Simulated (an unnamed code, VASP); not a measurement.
# Cross-check of TiTe2 between VASP and the unnamed code

Wanted: the spread between two codes on one cell, functional and k mesh. The cell is taken from a series of runs on this material, whose earlier steps may have relaxed, scaled, displaced or heated it; both programs get it as it stands.

Main program and level: unnamed code; plane waves, with VASP 6.6.1 beside it; PBE.

**1. The starting structure**

The cell holds 3 atoms: 1 Ti and 2 Te. Cell: a = 3.754 Å, b = 3.867 Å, c = 30.424 Å, α = 90.0°, β = 90.0°, γ = 119.0°. Vacuum lies along c.

Coordinates:

```xyz
3
Lattice="3.7540 0.0000 0.0000 -1.8770 3.3811 0.0000 0.0000 0.0000 30.4240" Properties=species:S:1:pos:R:3
Ti    0.0000    0.0000   10.0000
Te    0.0000    2.2345   11.7091
Te    1.8770    1.1466    8.2909
```

**2. VASP: zone-centre phonons, PBE, pair 1**

Second derivatives magnify differences that forces hide, and they need a tight electronic threshold.

Lines of VASP's logs that name or quote its potential files are left out.

Contents of INCAR:

```
SYSTEM = TiTe2
PREC = Accurate
ENCUT = 500
EDIFF = 1E-08
NELM = 120
ISMEAR = 1
SIGMA = 0.2
LREAL = .FALSE.
ALGO = Normal
GGA = PE
NBANDS = 18
LASPH = .TRUE.
LORBIT = 11
LWAVE = .FALSE.
LCHARG = .FALSE.
ISIF = 2
LDIPOL = .TRUE.
IDIPOL = 3
DIPOL = 0.5 0.5 0.329
LVHAR = .TRUE.
IBRION = 8
GGA_COMPAT = .FALSE.
NELMDL = -8
KPAR = 2
```

Contents of POSCAR:

```
TiTe2
1.0
    3.7539879042      0.0000000000      0.0000000000
   -1.8769939521      3.3810908462      0.0000000000
    0.0000000000      0.0000000000     30.4240000000
Ti Te
1 2
Direct
    0.0000000000      0.0000000000      0.3286878780
    0.3304466737      0.6608933474      0.3848623702
    0.6695533263      0.3391066526      0.2725133858
```

Contents of KPOINTS:

```
Automatic mesh
0
Gamma
12 12 1
0 0 0
```

Potentials, in the order of the species: Ti_sv and Te (PBE family, release 64).

Command:

```sh
$ mpirun -np 2 vasp_std
```

Numbers of over 12 decimals in the logs are rounded to 6 here.

What it wrote:

```text
[banner, memory and clock lines left out]
running    2 mpi-ranks, on    1 nodes
 distrk:  each k-point on    1 cores,    2 groups
 distr:  one band on    1 cores,    1 groups

 POSCAR found type information on POSCAR TiTe
 POSCAR found :  2 types and       3 ions
 LDA part: xc-table for (Slater+PW92), standard interpolation
 POSCAR, INCAR and KPOINTS ok, starting setup
 FFT: planning ... GRIDC
 FFT: planning ... GRID_SOFT
 FFT: planning ... GRID
 WAVECAR not read
 entering main loop
       N       E                     dE             d eps       ncg     rms          rms(c)
DAV:   1     0.145653807191E+03    0.14565E+03   -0.98349E+03  1908   0.930E+02
DAV:   2     0.659247789282E+00   -0.14499E+03   -0.14262E+03  2060   0.218E+02
DAV:   3    -0.175384908646E+02   -0.18198E+02   -0.18046E+02  2886   0.700E+01
DAV:   4    -0.186110536568E+02   -0.10726E+01   -0.10684E+01  2144   0.166E+01
DAV:   5    -0.187143078726E+02   -0.10325E+00   -0.10320E+00  2432   0.410E+00
DAV:   6    -0.187152046750E+02   -0.89680E-03   -0.89671E-03  2212   0.505E-01
DAV:   7    -0.187152369562E+02   -0.32281E-04   -0.32280E-04  2438   0.821E-02
DAV:   8    -0.187152372051E+02   -0.24887E-06   -0.24861E-06  2180   0.825E-03    0.118E+01
DAV:   9    -0.188818994532E+02   -0.16666E+00   -0.43179E+01  1800   0.406E+01    0.173E+01
DAV:  10    -0.167149509409E+02    0.21669E+01   -0.50606E+01  1978   0.395E+01    0.669E+00
DAV:  11    -0.162847181529E+02    0.43023E+00   -0.14613E+00  1716   0.813E+00    0.304E+00
DAV:  12    -0.161876599966E+02    0.97058E-01   -0.14293E+00  2188   0.765E+00    0.185E+00
DAV:  13    -0.161792615589E+02    0.83984E-02   -0.55576E-01  1848   0.539E+00    0.117E+00
DAV:  14    -0.161608556388E+02    0.18406E-01   -0.14152E-01  1790   0.273E+00    0.325E-01
[...]
DAV:  26    -0.161603665043E+02   -0.33760E-06   -0.59088E-09  1584   0.498E-04    0.831E-04
DAV:  27    -0.161603697024E+02   -0.31980E-05   -0.99263E-08  1534   0.173E-03    0.697E-04
DAV:  28    -0.161603697515E+02   -0.49190E-07   -0.21398E-09  1460   0.362E-04    0.628E-04
DAV:  29    -0.161603705123E+02   -0.76080E-06   -0.97062E-09  1362   0.340E-04    0.212E-04
DAV:  30    -0.161603706694E+02   -0.15708E-06   -0.15438E-09  1408   0.230E-04    0.185E-04
DAV:  31    -0.161603707079E+02   -0.38485E-07    0.46912E-10  1140   0.936E-05    0.636E-05
DAV:  32    -0.161603707471E+02   -0.39221E-07    0.98860E-11  1228   0.133E-04    0.114E-05
DAV:  33    -0.161603707562E+02   -0.90804E-08    0.64691E-10  1026   0.456E-05
   1 F= -.16160371E+02 E0= -.16161192E+02  d E =0.246334E-02
 Linear response reoptimize wavefunctions to high precision
DAV:   1    -0.161603707592E+02   -0.29700E-08    0.70785E-10  1240   0.210E-05
DAV:   2    -0.161603707592E+02    0.16371E-10    0.71025E-10   974   0.983E-06
 Linear response DOF=           6
 Linear response progress:
  Degree of freedom:   1/  6
       N       E                     dE             d eps       ncg     rms          rms(c)
RMM:   1    -0.741526747199E+00   -0.74153E+00    0.11857E+01  1570   0.136E+02
RMM:   2    -0.697281329656E+00    0.44245E-01   -0.42876E-01  2660   0.495E+00    0.209E-01
RMM:   3    -0.695153679744E+00    0.21276E-02   -0.23564E-02  3017   0.106E+00    0.107E-01
RMM:   4    -0.695618461471E+00   -0.46478E-03   -0.16437E-02  3539   0.473E-01    0.397E-02
RMM:   5    -0.696768116706E+00   -0.11497E-02   -0.98648E-04  3580   0.160E-01    0.280E-02
RMM:   6    -0.697339434649E+00   -0.57132E-03   -0.30419E-04  3384   0.832E-02    0.188E-02
RMM:   7    -0.697681442592E+00   -0.34201E-03   -0.53640E-05  3477   0.433E-02    0.408E-03
RMM:   8    -0.697541712366E+00    0.13973E-03   -0.22016E-05  3909   0.209E-02    0.147E-03
RMM:   9    -0.697570821478E+00   -0.29109E-04   -0.97599E-06  3931   0.941E-03    0.425E-04
RMM:  10    -0.697570787641E+00    0.33836E-07   -0.64383E-06  4053   0.499E-03    0.362E-04
RMM:  11    -0.697585069612E+00   -0.14282E-04   -0.48584E-06  3779   0.316E-03    0.930E-05
[...]
RMM:  25    -0.702334013777E+00   -0.16223E-08   -0.41069E-07  2574   0.169E-04    0.259E-04
RMM:  26    -0.702334016624E+00   -0.28465E-08   -0.33341E-07  2442   0.152E-04    0.273E-04
 first order change of Fermi-energy   0.34694E-02
 force on displaced ion       1 direction 2 :  -0.000  -3.018   0.527
 Linear response progress:
  Degree of freedom:   3/  6
       N       E                     dE             d eps       ncg     rms          rms(c)
RMM:   1    -0.748833730078E+00   -0.74883E+00    0.21864E+01  1561   0.140E+02
RMM:   2    -0.747584549939E+00    0.12492E-02   -0.42974E-01  2772   0.441E+00    0.410E-01
RMM:   3    -0.720480957679E+00    0.27104E-01   -0.72783E-02  3065   0.133E+00    0.275E-01
RMM:   4    -0.715957185900E+00    0.45238E-02   -0.14274E-02  3073   0.538E-01    0.983E-02
RMM:   5    -0.716253941119E+00   -0.29676E-03   -0.18337E-03  3326   0.214E-01    0.493E-02
RMM:   6    -0.716480610737E+00   -0.22667E-03   -0.48841E-04  3683   0.101E-01    0.433E-02
RMM:   7    -0.717037311253E+00   -0.55670E-03   -0.17468E-04  3382   0.626E-02    0.192E-02
RMM:   8    -0.717082537679E+00   -0.45226E-04   -0.98872E-05  3614   0.352E-02    0.588E-03
RMM:   9    -0.717100407818E+00   -0.17870E-04   -0.49623E-05  3687   0.210E-02    0.414E-03
[...]
RMM:  27    -0.717311387284E+00   -0.97142E-07   -0.22657E-06  3606   0.185E-03    0.195E-04
RMM:  28    -0.717311479864E+00   -0.92580E-07   -0.20260E-06  3268   0.175E-03    0.238E-04
RMM:  29    -0.717311566383E+00   -0.86519E-07   -0.18883E-06  3672   0.164E-03    0.270E-04
RMM:  30    -0.717311637094E+00   -0.70711E-07   -0.15477E-06  3908   0.155E-03    0.297E-04
RMM:  31    -0.717311694689E+00   -0.57595E-07   -0.15063E-06  4348   0.150E-03    0.291E-04
RMM:  32    -0.717311786277E+00   -0.91588E-07   -0.12059E-06  4505   0.144E-03    0.259E-04
 first order change of Fermi-energy   0.74532E-01
 force on displaced ion       1 direction 3 :  -0.000   0.367 -24.699
 Linear response progress:
  Degree of freedom:   4/  6
       N       E                     dE             d eps       ncg     rms          rms(c)
RMM:   1    -0.425809821734E-01   -0.42581E-01    0.15915E-02  6402   0.106E+00
RMM:   2    -0.413472858977E-01    0.12337E-02   -0.40763E-03  5458   0.333E-01    0.717E-02
RMM:   3    -0.415294977409E-01   -0.18221E-03   -0.71803E-04  6189   0.123E-01    0.395E-02
RMM:   4    -0.416056448207E-01   -0.76147E-04   -0.14203E-04  6726   0.509E-02    0.313E-02
RMM:   5    -0.417415714440E-01   -0.13593E-03   -0.40544E-05  5614   0.352E-02    0.936E-03
RMM:   6    -0.417431359581E-01   -0.15645E-05   -0.13118E-05  5874   0.214E-02    0.534E-03
RMM:   7    -0.417372128386E-01    0.59231E-05   -0.38617E-06  6373   0.941E-03    0.227E-03
RMM:   8    -0.417346091400E-01    0.26037E-05   -0.19320E-06  6745   0.471E-03    0.434E-04
RMM:   9    -0.417349051730E-01   -0.29603E-06   -0.36796E-06  6800   0.193E-03    0.337E-04
RMM:  10    -0.417352940276E-01   -0.38885E-06    0.13872E-06  7052   0.936E-04    0.905E-05
RMM:  11    -0.417353909310E-01   -0.96903E-07   -0.52881E-07  7037   0.476E-04    0.389E-05
RMM:  12    -0.417353513489E-01    0.39582E-07    0.66926E-07  7043   0.257E-04    0.175E-05
RMM:  13    -0.417353633615E-01   -0.12013E-07   -0.32770E-07  7156   0.145E-04    0.118E-05
RMM:  14    -0.417353764970E-01   -0.13135E-07    0.22594E-07  6957   0.847E-05    0.341E-06
RMM:  15    -0.417353732990E-01    0.31980E-08   -0.75047E-08  7050   0.519E-05    0.321E-06
 first order change of Fermi-energy  -0.23046E-02
 force on displaced ion       2 direction 1 :  -2.716   0.001   0.001
 Linear response progress:
  Degree of freedom:   5/  6
       N       E                     dE             d eps       ncg     rms          rms(c)
RMM:   1    -0.437271050413E-01   -0.43727E-01    0.16755E-02  3719   0.107E+00
RMM:   2    -0.423343589240E-01    0.13927E-02   -0.42311E-03  3253   0.338E-01    0.716E-02
RMM:   3    -0.425252110005E-01   -0.19085E-03   -0.71804E-04  3545   0.126E-01    0.415E-02
RMM:   4    -0.426049636932E-01   -0.79753E-04   -0.14208E-04  3621   0.566E-02    0.331E-02
RMM:   5    -0.426701545505E-01   -0.65191E-04   -0.47202E-05  3223   0.461E-02    0.307E-02
RMM:   6    -0.427500261117E-01   -0.79872E-04   -0.23609E-05  3042   0.379E-02    0.481E-03
RMM:   7    -0.427460320986E-01    0.39940E-05   -0.84744E-06  3951   0.149E-02    0.271E-03
RMM:   8    -0.427414794284E-01    0.45527E-05   -0.25351E-06  3869   0.565E-03    0.639E-04
RMM:   9    -0.427436962871E-01   -0.22169E-05   -0.34144E-06  4112   0.264E-03    0.438E-04
RMM:  10    -0.427437281129E-01   -0.31826E-07    0.64974E-07  4094   0.123E-03    0.220E-04
RMM:  11    -0.427439181526E-01   -0.19004E-06   -0.74434E-07  3942   0.675E-04    0.587E-05
RMM:  12    -0.427437062677E-01    0.21188E-06    0.42628E-07  4087   0.361E-04    0.258E-05
RMM:  13    -0.427437431596E-01   -0.36892E-07   -0.58793E-07  4147   0.203E-04    0.134E-05
RMM:  14    -0.427437498151E-01   -0.66555E-08    0.12775E-07  4067   0.111E-04    0.745E-06
RMM:  15    -0.427437577480E-01   -0.79329E-08   -0.16041E-07  4130   0.648E-05    0.266E-06
RMM:  16    -0.427437685177E-01   -0.10770E-07    0.61105E-08  3930   0.403E-05    0.370E-06
RMM:  17    -0.427437743699E-01   -0.58522E-08   -0.40867E-08  4007   0.262E-05    0.103E-06
 first order change of Fermi-energy   0.12906E-01
 force on displaced ion       2 direction 2 :  -0.000  -2.742   0.247
 Linear response progress:
  Degree of freedom:   6/  6
       N       E                     dE             d eps       ncg     rms          rms(c)
RMM:   1    -0.103169672464E+00   -0.10317E+00   -0.66838E-02  3299   0.211E+00
RMM:   2    -0.777871543419E-01    0.25383E-01   -0.19545E-02  3243   0.548E-01    0.260E-01
RMM:   3    -0.737327760025E-01    0.40544E-02   -0.14692E-02  3177   0.444E-01    0.158E-01
RMM:   4    -0.726114590703E-01    0.11213E-02   -0.18271E-03  2951   0.279E-01    0.879E-02
RMM:   5    -0.725289571608E-01    0.82502E-04   -0.49073E-04  3067   0.156E-01    0.590E-02
RMM:   6    -0.725799448173E-01   -0.50988E-04   -0.17470E-04  3339   0.765E-02    0.383E-02
RMM:   7    -0.726980181496E-01   -0.11807E-03   -0.49480E-05  3731   0.378E-02    0.109E-02
RMM:   8    -0.727706397743E-01   -0.72622E-04   -0.16220E-05  3784   0.194E-02    0.325E-03
RMM:   9    -0.728250438877E-01   -0.54404E-04   -0.92934E-06  3743   0.978E-03    0.326E-03
RMM:  10    -0.728497613349E-01   -0.24717E-04   -0.55666E-06  3849   0.498E-03    0.228E-03
RMM:  11    -0.728638130398E-01   -0.14052E-04   -0.38813E-07  3772   0.288E-03    0.807E-04
RMM:  12    -0.728816883349E-01   -0.17875E-04   -0.20445E-06  3516   0.243E-03    0.913E-04
RMM:  13    -0.728854433452E-01   -0.37550E-05   -0.31751E-07  3632   0.124E-03    0.206E-04
RMM:  14    -0.728900233851E-01   -0.45800E-05   -0.18815E-06  3627   0.104E-03    0.169E-04
[...]
RMM:  21    -0.728866940858E-01    0.11851E-06   -0.71085E-08  3697   0.473E-05    0.276E-06
RMM:  22    -0.728867098836E-01   -0.15798E-07   -0.52344E-08  3999   0.300E-05    0.274E-06
RMM:  23    -0.728867468048E-01   -0.36921E-07   -0.10841E-08  3873   0.224E-05    0.119E-06
RMM:  24    -0.728867853127E-01   -0.38508E-07   -0.36344E-08  3905   0.173E-05    0.777E-07
RMM:  25    -0.728868228154E-01   -0.37503E-07    0.12669E-08  3731   0.148E-05    0.618E-07
RMM:  26    -0.728868685390E-01   -0.45724E-07   -0.27070E-08  3471   0.138E-05    0.421E-07
RMM:  27    -0.728868873700E-01   -0.18831E-07    0.13880E-08  2838   0.127E-05    0.341E-07
RMM:  28    -0.728868944065E-01   -0.70365E-08   -0.10674E-08  2648   0.125E-05    0.578E-07
 first order change of Fermi-energy   0.21741E+00
 force on displaced ion       2 direction 3 :   0.000   0.299  -2.413
 Linear response finished
```

Parts of OUTCAR (step 2):

```text
ion  position               nearest neighbor table
   1  0.000  0.000  0.329-   3 2.79   3 2.79   2 2.79   2 2.79   3 2.81   2 2.81
   2  0.330  0.661  0.385-   1 2.79   1 2.79   1 2.81
   3  0.670  0.339  0.273-   1 2.79   1 2.79   1 2.81

  LATTYP: Found a base centered orthorhombic cell.
 ALAT       =     3.7539879042
 B/A-ratio  =     1.8013328399
 C/A-ratio  =     8.1044480633

 Subroutine GETGRP returns: Found  4 space group operations
 (whereof  2 operations were pure point group operations)

The static configuration has the point symmetry C_1h.
 The point group associated with its full space group is C_2h.

 Found     43 irreducible k-points:

   k-points           NKPTS =     43   k-points in BZ     NKDIM =     43   number of bands    NBANDS=     18

   dimension x,y,z NGX =    28 NGY =   28 NGZ =  224
   dimension x,y,z NGXF=    56 NGYF=   56 NGZF=  448

   ENCUT  =  500.0 eV  36.75 Ry    6.06 a.u.   6.84  7.05 55.47*2*pi/ulx,y,z

   NELECT =      24.0000    total number of electrons

 k-points in reciprocal lattice and weights: Automatic mesh
   0.00000000  0.00000000  0.00000000       0.007
   0.08333333  0.00000000  0.00000000       0.028
   0.16666667  0.00000000  0.00000000       0.028
   0.25000000  0.00000000  0.00000000       0.028
   0.33333333 -0.00000000  0.00000000       0.028
   0.41666667  0.00000000  0.00000000       0.028
   0.50000000  0.00000000  0.00000000       0.014
   0.00000000  0.08333333  0.00000000       0.014
   0.08333333  0.08333333  0.00000000       0.028
[...]
0.16666667  0.41666667  0.00000000       0.014
   0.00000000  0.50000000  0.00000000       0.007

 dipolmoment           0.000000      0.000000      0.000000 electrons x Angstroem

 average (electrostatic) potential at core
       1 -84.2045       2 -96.4872       3 -96.4872

  Total       -0.3122550     -1.3271746      0.0160699      0.0000000     -0.0014697      0.0000000
  in kB       -1.2955492     -5.5064616      0.0666742      0.0000000     -0.0060976      0.0000000
  external PRESSURE =      -2.2451122 kB  Pullay stress =       0.0000000 kB

  energy-cutoff  :      500.00
  volume of cell :      386.16
      direct lattice vectors                 reciprocal lattice vectors
     3.753987904  0.000000000  0.000000000     0.266383384  0.147881268  0.000000000
    -1.876993952  3.381090846  0.000000000     0.000000000  0.295762535  0.000000000
     0.000000000  0.000000000 30.424000000     0.000000000  0.000000000  0.032868788

 POSITION                                       TOTAL-FORCE (eV/Angst)
 -----------------------------------------------------------------------------------
      0.00000      0.00000     10.00000         0.000000      0.000000      0.000000
      0.00000      2.23454     11.70905         0.000000     -0.000693      0.008279
      1.87699      1.14655      8.29095        -0.000000      0.000693     -0.008279
 -----------------------------------------------------------------------------------
    total drift:                                0.000000      0.000002     -0.000015

 Eigenvectors and eigenvalues of the dynamical matrix
 ----------------------------------------------------

   1 f  =   11.365132 THz    71.409229 2PiTHz  379.099989 cm-1    47.002387 meV
             X         Y         Z           dx          dy          dz
      0.000000  0.000000 10.000000     0.000000   -0.022139    0.988668
      0.000000  2.234540 11.709053     0.000000    0.006699   -0.104774
      1.876994  1.146550  8.290947    -0.000000    0.006699   -0.104774

   2 f  =    4.277176 THz    26.874288 2PiTHz  142.671227 cm-1    17.688970 meV
             X         Y         Z           dx          dy          dz
      0.000000  0.000000 10.000000     0.000000   -0.916059   -0.029612
      0.000000  2.234540 11.709053    -0.000000    0.281706   -0.024918
      1.876994  1.146550  8.290947    -0.000000    0.281706   -0.024918

   3 f  =    4.068694 THz    25.564358 2PiTHz  135.717019 cm-1    16.826758 meV
             X         Y         Z           dx          dy          dz
      0.000000  0.000000 10.000000    -0.917186   -0.000000   -0.000000
      0.000000  2.234540 11.709053     0.281753   -0.000000    0.000000
      1.876994  1.146550  8.290947     0.281753    0.000000   -0.000000

   4 f  =    3.923005 THz    24.648969 2PiTHz  130.857369 cm-1    16.224239 meV
             X         Y         Z           dx          dy          dz
      0.000000  0.000000 10.000000    -0.000000   -0.000000    0.000000
      0.000000  2.234540 11.709053     0.000000    0.042492   -0.705829
      1.876994  1.146550  8.290947    -0.000000   -0.042492    0.705829

   5 f  =    2.788240 THz    17.519030 2PiTHz   93.005685 cm-1    11.531230 meV
             X         Y         Z           dx          dy          dz
      0.000000  0.000000 10.000000     0.000000    0.000000    0.000000
      0.000000  2.234540 11.709053     0.707107    0.000000    0.000000
      1.876994  1.146550  8.290947    -0.707107   -0.000000   -0.000000

   6 f  =    2.749787 THz    17.277423 2PiTHz   91.723032 cm-1    11.372201 meV
             X         Y         Z           dx          dy          dz
      0.000000  0.000000 10.000000     0.000000   -0.000000    0.000000
      0.000000  2.234540 11.709053     0.000000   -0.705829   -0.042492
      1.876994  1.146550  8.290947    -0.000000    0.705829    0.042492

   7 f/i=    0.004413 THz     0.027726 2PiTHz    0.147195 cm-1     0.018250 meV
             X         Y         Z           dx          dy          dz
      0.000000  0.000000 10.000000     0.398460    0.000000    0.000000
      0.000000  2.234540 11.709053     0.648548    0.000000    0.000000
      1.876994  1.146550  8.290947     0.648548    0.000000    0.000000

   8 f/i=    0.006200 THz     0.038956 2PiTHz    0.206810 cm-1     0.025641 meV
             X         Y         Z           dx          dy          dz
      0.000000  0.000000 10.000000     0.000000   -0.398791   -0.000227
      0.000000  2.234540 11.709053     0.000000   -0.648446   -0.000397
      1.876994  1.146550  8.290947     0.000000   -0.648446   -0.000397

   9 f/i=    3.031750 THz    19.049049 2PiTHz  101.128304 cm-1    12.538306 meV
             X         Y         Z           dx          dy          dz
      0.000000  0.000000 10.000000    -0.000000   -0.036207    0.147167
      0.000000  2.234540 11.709053    -0.000000    0.010680    0.698857
      1.876994  1.146550  8.290947    -0.000000    0.010680    0.698857

 ELASTIC MODULI CONTR FROM IONIC RELAXATION (kBar)
 Direction    XX          YY          ZZ          XY          YZ          ZX
 --------------------------------------------------------------------------------
 XX         -65.0784    -47.2863   -107.2734     -0.0000     32.0490      0.0000
 YY         -47.2863    -57.7646   -101.8726      0.0000    -22.6289     -0.0000
 ZZ        -107.2734   -101.8726   -201.2863     -0.0000      5.8907      0.0000
 XY          -0.0000      0.0000     -0.0000    -13.6320      0.0000     33.2340
 YZ          32.0490    -22.6289      5.8907      0.0000   -105.8561     -0.0000
 ZX           0.0000     -0.0000      0.0000     33.2340     -0.0000    -81.0226
 --------------------------------------------------------------------------------

 vacuum level on the upper side and lower side of the slab         2.427         2.427
```

This run has no spin polarisation, so a moment on Ti, if there is one, isn't seen. Energies printed during the response cycles are not total energies of the cell.

**Correction: the dipole correction in a response run**

The input of VASP's phonon run in step 2 combines linear response (IBRION = 8) with the dipole correction (LDIPOL). VASP doesn't warn of that, but in this version the combination can spoil the modes that move atoms along the normal. The modes show it: a free slab can be moved in any direction at no cost, so three of them must be zero, yet only two lie within 10 cm⁻¹ of zero.

The rerun leaves the dipole correction out. Changes to INCAR:

```diff
-LDIPOL = .TRUE.
-IDIPOL = 3
-DIPOL = 0.5 0.5 0.329
-LVHAR = .TRUE.
-KPAR = 2
+KPAR = 16
```

KPAR shares the k points among the ranks. Before and after:

| run | LDIPOL |
| --- | --- |
| first run | on |
| rerun | off |
| finite displacements | on |

The modes in cm⁻¹, with imaginary ones negative and each column sorted, so that a row need not be the same vibration throughout:

| no. | first run | rerun | finite displacements |
| --- | --- | --- | --- |
| 1 | -101.1 | -0.3 | -0.2 |
| 2 | -0.2 | -0.2 | -0.1 |
| 3 | -0.1 | -0.1 | 0.0 |
| 4 | 91.7 | 91.7 | 91.9 |
| 5 | 93.0 | 93.0 | 92.8 |
| 6 | 130.9 | 130.8 | 130.8 |
| 7 | 135.7 | 135.5 | 135.3 |
| 8 | 142.7 | 141.5 | 140.8 |
| 9 | 379.1 | 248.8 | 248.8 |

Finite displacements (IBRION = 6) are an independent check, and do work with the dipole correction. Row by row, the rerun and that check differ by at most 0.8 cm⁻¹. Differences are taken before rounding. The first run was on 2 MPI ranks of AMD EPYC 7R43 (Zen 3), shared host. The new runs used another build of VASP 6.6.1, on 16 MPI ranks of AMD EPYC (Zen 5) in a virtual machine, shared host.

Row by row, the first run and the rerun differ most at no. 1 (-101.1 against -0.3 cm⁻¹) and no. 9 (379.1 against 248.8 cm⁻¹). These values supersede the first ones. Other numbers and conclusions above still rest on the first settings, and may be off too.

(Part 1 of 2 ends here.)

[Lines on the potential files, build, host, timing and source positions are cut from VASP's logs without a mark.]

[Logs are printed without paths, hosts, clocks, repeated set-up lines and the standing remarks that a program may print on its own settings, such as how far it seeks lower states.]

[Hosts, paths, dates, database ids (printed as entryN), source tags and the programs' standing remarks are cut or masked in the printed files.]

[VASP runs that did not converge can be left out without a line of their own.]
